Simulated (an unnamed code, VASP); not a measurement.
# Cross-check of WAu (W-Au-Au-W stack, (111) layers) between VASP and the unnamed code, part 2 of 3

One calculation is typed for both programs; each brings its own data sets. How far apart do they land? The cell is taken from a series of runs on this material, whose earlier steps may have relaxed, scaled, displaced or heated it; both programs get it as it stands.

VASP 6.6.1 and the unnamed code.

So far: Starting point; VASP: zone-centre phonons, PBEsol.

### Step 2. VASP: zone-centre phonons, PBEsol (continued)

Level of this step: PBEsol; plane waves and PAW (W, Au) (VASP).

From OUTCAR (step 2):

```text
ion  position               nearest neighbor table
   1  0.000  0.000  0.143-   3 2.83   3 2.83   3 2.83
   2  0.000  0.000  0.333-   4 2.83   4 2.83   4 2.83
   3  0.333  0.667  0.205-   1 2.83   1 2.83   1 2.83   4 2.99   4 2.99   4 2.99
   4  0.667  0.333  0.271-   2 2.83   2 2.83   2 2.83   3 2.99   3 2.99   3 2.99

  LATTYP: Found a hexagonal cell.
 ALAT       =     2.7524791643
 C/A-ratio  =    13.7815890134

 Subroutine GETGRP returns: Found 12 space group operations
 (whereof  6 operations were pure point group operations)

The static configuration has the point symmetry C_3v.
 The point group associated with its full space group is D_3d.

 Found      7 irreducible k-points:

   k-points           NKPTS =      7   k-points in BZ     NKDIM =      7   number of bands    NBANDS=     23

   dimension x,y,z NGX =    24 NGY =   24 NGZ =  320
   dimension x,y,z NGXF=    48 NGYF=   48 NGZF=  640

   ENCUT  =  600.0 eV  44.10 Ry    6.64 a.u.   5.50  5.50 75.76*2*pi/ulx,y,z

   NELECT =      34.0000    total number of electrons

 k-points in reciprocal lattice and weights: Automatic mesh
   0.00000000  0.00000000  0.00000000       0.028
   0.16666667 -0.00000000  0.00000000       0.167
   0.33333333  0.00000000  0.00000000       0.167
   0.50000000 -0.00000000  0.00000000       0.083
   0.16666667  0.16666667  0.00000000       0.167
   0.33333333  0.16666667  0.00000000       0.333
   0.33333333  0.33333333  0.00000000       0.056

 dipolmoment           0.000000      0.000000      0.000000 electrons x Angstroem

 average (electrostatic) potential at core
       1 -47.4051       2 -47.4051       3 -75.8457       4 -75.8457

  Total       -0.6106998     -0.6106998     -0.6013500      0.0000000      0.0000000      0.0000000
  in kB       -3.9313014     -3.9313014     -3.8711127      0.0000000      0.0000000      0.0000000
  external PRESSURE =      -3.9112385 kB  Pullay stress =       0.0000000 kB

  energy-cutoff  :      600.00
  volume of cell :      248.89
      direct lattice vectors                 reciprocal lattice vectors
     2.752479164  0.000000000  0.000000000     0.363308836  0.209756454  0.000000000
    -1.376239582  2.383716880  0.000000000     0.000000000  0.419512908  0.000000000
     0.000000000  0.000000000 37.933536610     0.000000000  0.000000000  0.026361897

 POSITION                                       TOTAL-FORCE (eV/Angst)
 -----------------------------------------------------------------------------------
      0.00000      0.00000      5.42330         0.000000     -0.000000      0.102549
      0.00000      0.00000     12.64347         0.000000      0.000000     -0.102549
     -0.00000      1.58914      7.76805        -0.000000     -0.000000     -0.057924
      1.37624      0.79457     10.29872         0.000000      0.000000      0.057924
 -----------------------------------------------------------------------------------
    total drift:                                0.000000      0.000000      0.000019

 Eigenvectors and eigenvalues of the dynamical matrix
 ----------------------------------------------------

   1 f  =    4.839766 THz    30.409146 2PiTHz  161.437215 cm-1    20.015655 meV
             X         Y         Z           dx          dy          dz
      0.000000  0.000000  5.423296    -0.000000   -0.000000   -0.305005
      0.000000  0.000000 12.643474     0.000000    0.000000   -0.305005
     -0.000000  1.589145  7.768048     0.000000    0.000000    0.637943
      1.376240  0.794572 10.298722    -0.000000   -0.000000    0.637943

   2 f  =    4.452049 THz    27.973049 2PiTHz  148.504371 cm-1    18.412187 meV
             X         Y         Z           dx          dy          dz
      0.000000  0.000000  5.423296    -0.000000   -0.000000   -0.385971
      0.000000  0.000000 12.643474     0.000000    0.000000    0.385971
     -0.000000  1.589145  7.768048     0.000000    0.000000    0.592475
      1.376240  0.794572 10.298722    -0.000000   -0.000000   -0.592475

   3 f  =    2.139850 THz    13.445071 2PiTHz   71.377697 cm-1     8.849703 meV
             X         Y         Z           dx          dy          dz
      0.000000  0.000000  5.423296     0.229042   -0.396509    0.000000
      0.000000  0.000000 12.643474    -0.229042    0.396509   -0.000000
     -0.000000  1.589145  7.768048    -0.269510    0.466567    0.000000
      1.376240  0.794572 10.298722     0.269510   -0.466567   -0.000000

   4 f  =    2.139850 THz    13.445071 2PiTHz   71.377697 cm-1     8.849703 meV
             X         Y         Z           dx          dy          dz
      0.000000  0.000000  5.423296    -0.396509   -0.229042   -0.000000
      0.000000  0.000000 12.643474     0.396509    0.229042    0.000000
     -0.000000  1.589145  7.768048     0.466567    0.269510   -0.000000
      1.376240  0.794572 10.298722    -0.466567   -0.269510    0.000000

   5 f  =    1.968950 THz    12.371280 2PiTHz   65.677115 cm-1     8.142921 meV
             X         Y         Z           dx          dy          dz
      0.000000  0.000000  5.423296    -0.254223    0.440105    0.000000
      0.000000  0.000000 12.643474    -0.254223    0.440105   -0.000000
     -0.000000  1.589145  7.768048     0.245897   -0.425691    0.000000
      1.376240  0.794572 10.298722     0.245897   -0.425691   -0.000000

   6 f  =    1.968950 THz    12.371280 2PiTHz   65.677115 cm-1     8.142921 meV
             X         Y         Z           dx          dy          dz
      0.000000  0.000000  5.423296     0.440105    0.254223   -0.000000
      0.000000  0.000000 12.643474     0.440105    0.254223    0.000000
     -0.000000  1.589145  7.768048    -0.425691   -0.245897   -0.000000
      1.376240  0.794572 10.298722    -0.425691   -0.245897    0.000000

   7 f  =    1.813905 THz    11.397104 2PiTHz   60.505371 cm-1     7.501706 meV
             X         Y         Z           dx          dy          dz
      0.000000  0.000000  5.423296     0.000000   -0.000000    0.592475
      0.000000  0.000000 12.643474     0.000000   -0.000000   -0.592475
     -0.000000  1.589145  7.768048    -0.000000    0.000000    0.385971
      1.376240  0.794572 10.298722    -0.000000    0.000000   -0.385971

   8 f  =    0.600952 THz     3.775896 2PiTHz   20.045616 cm-1     2.485338 meV
             X         Y         Z           dx          dy          dz
      0.000000  0.000000  5.423296    -0.269496    0.466575    0.000000
      0.000000  0.000000 12.643474     0.269496   -0.466575    0.000000
     -0.000000  1.589145  7.768048    -0.229030    0.396516    0.000000
      1.376240  0.794572 10.298722     0.229030   -0.396516    0.000000

   9 f  =    0.600952 THz     3.775896 2PiTHz   20.045616 cm-1     2.485338 meV
             X         Y         Z           dx          dy          dz
      0.000000  0.000000  5.423296     0.466575    0.269496    0.000000
      0.000000  0.000000 12.643474    -0.466575   -0.269496   -0.000000
     -0.000000  1.589145  7.768048     0.396516    0.229030    0.000000
      1.376240  0.794572 10.298722    -0.396516   -0.229030   -0.000000

  10 f/i=    0.001137 THz     0.007142 2PiTHz    0.037917 cm-1     0.004701 meV
             X         Y         Z           dx          dy          dz
      0.000000  0.000000  5.423296    -0.191420   -0.452810    0.000000
      0.000000  0.000000 12.643474    -0.191420   -0.452810    0.000000
     -0.000000  1.589145  7.768048    -0.197901   -0.468142    0.000000
      1.376240  0.794572 10.298722    -0.197901   -0.468142    0.000000

  11 f/i=    0.001137 THz     0.007142 2PiTHz    0.037917 cm-1     0.004701 meV
             X         Y         Z           dx          dy          dz
      0.000000  0.000000  5.423296    -0.452810    0.191420   -0.000000
      0.000000  0.000000 12.643474    -0.452810    0.191420   -0.000000
     -0.000000  1.589145  7.768048    -0.468142    0.197901   -0.000000
      1.376240  0.794572 10.298722    -0.468142    0.197901   -0.000000

  12 f/i=    1.803169 THz    11.329646 2PiTHz   60.147247 cm-1     7.457305 meV
             X         Y         Z           dx          dy          dz
      0.000000  0.000000  5.423296    -0.000000    0.000000    0.637943
      0.000000  0.000000 12.643474    -0.000000    0.000000    0.637943
     -0.000000  1.589145  7.768048    -0.000000    0.000000    0.305005
      1.376240  0.794572 10.298722    -0.000000    0.000000    0.305005

 ELASTIC MODULI CONTR FROM IONIC RELAXATION (kBar)
 Direction    XX          YY          ZZ          XY          YZ          ZX
 --------------------------------------------------------------------------------
 XX        -138.2863    -58.2879   -203.8857      0.0000     97.4185      0.0000
 YY         -58.2879   -138.2863   -203.8857      0.0000    -97.4185     -0.0000
 ZZ        -203.8857   -203.8857   -435.6991      0.0000     -0.0000      0.0000
 XY           0.0000      0.0000      0.0000    -39.9992      0.0000     -0.6591
 YZ          97.4185    -97.4185     -0.0000      0.0000   -240.4481     -0.0000
 ZX           0.0000     -0.0000      0.0000     -0.6591     -0.0000    -56.3728
 --------------------------------------------------------------------------------

 vacuum level on the upper side and lower side of the slab         3.865         3.865
```

Energies printed during the response cycles are not total energies of the cell. The PAW data sets were made with PBE, which is usual practice but a small mismatch for other functionals. The data set W keeps the semicore shell frozen, which is cheaper and a little less accurate.

### Going back: the dipole correction in a response run

The input of VASP's phonon run of WAu at PBEsol combines linear response (IBRION = 8) with the dipole correction (LDIPOL). VASP doesn't warn of that, but in this version the combination can spoil the modes that move atoms along the normal. The modes show it: a free slab can be moved in any direction at no cost, so three of them must be zero, yet only two lie within 10 cm⁻¹ of zero.

The rerun leaves the dipole correction out. Changes to INCAR:

```diff
-LDIPOL = .TRUE.
-IDIPOL = 3
-DIPOL = 0.5 0.5 0.238
-LVHAR = .TRUE.
```

VASP rounds the bands to 24 for these ranks. The runs side by side:

| run | LDIPOL |
| --- | --- |
| first run | on |
| rerun | off |
| finite displacements | on |

The modes in cm⁻¹, with imaginary ones negative and each column sorted, so that a row need not be the same vibration throughout:

| no. | first run | rerun | finite displacements |
| --- | --- | --- | --- |
| 1 | -60.1 | 0.0 | 0.0 |
| 2 | 0.0 | 0.0 | 0.0 |
| 3 | 0.0 | 0.0 | 0.0 |
| 4 | 20.0 | 20.0 | 20.0 |
| 5 | 20.0 | 20.0 | 20.0 |
| 6 | 60.5 | 60.5 | 60.5 |
| 7 | 65.7 | 65.7 | 66.0 |
| 8 | 65.7 | 65.7 | 66.0 |
| 9 | 71.4 | 71.4 | 71.3 |
| 10 | 71.4 | 71.4 | 71.3 |
| 11 | 148.5 | 131.9 | 132.0 |
| 12 | 161.4 | 148.5 | 148.5 |

Finite displacements (IBRION = 6) are an independent check, and do work with the dipole correction. Row by row, the rerun and that check differ by at most 0.4 cm⁻¹. Differences are taken before rounding. The first run was on 2 MPI ranks of Intel Xeon Platinum 8488C (Sapphire Rapids), shared host. The new runs used another build of VASP 6.6.1, on 4 MPI ranks of AMD EPYC (Zen 4) in a virtual machine, shared host.

Row by row, the first run and the rerun differ most at no. 1 (-60.1 against 0.0 cm⁻¹), no. 11 (148.5 against 131.9 cm⁻¹) and no. 12 (161.4 against 148.5 cm⁻¹). These values supersede the first ones. Other numbers and conclusions that rest on the first run may be off too.

(Part 2 of 3 ends here.)

[Lines on the potential files, build, host, timing and source positions are cut from VASP's logs without a mark.]

[Logs are printed without paths, hosts, clocks, repeated set-up lines and the standing remarks that a program may print on its own settings, such as how far it seeks lower states.]

[Hosts, paths, dates, database ids (printed as entryN), source tags and the programs' standing remarks are cut or masked in the printed files.]

[VASP runs that did not converge can be left out without a line of their own.]
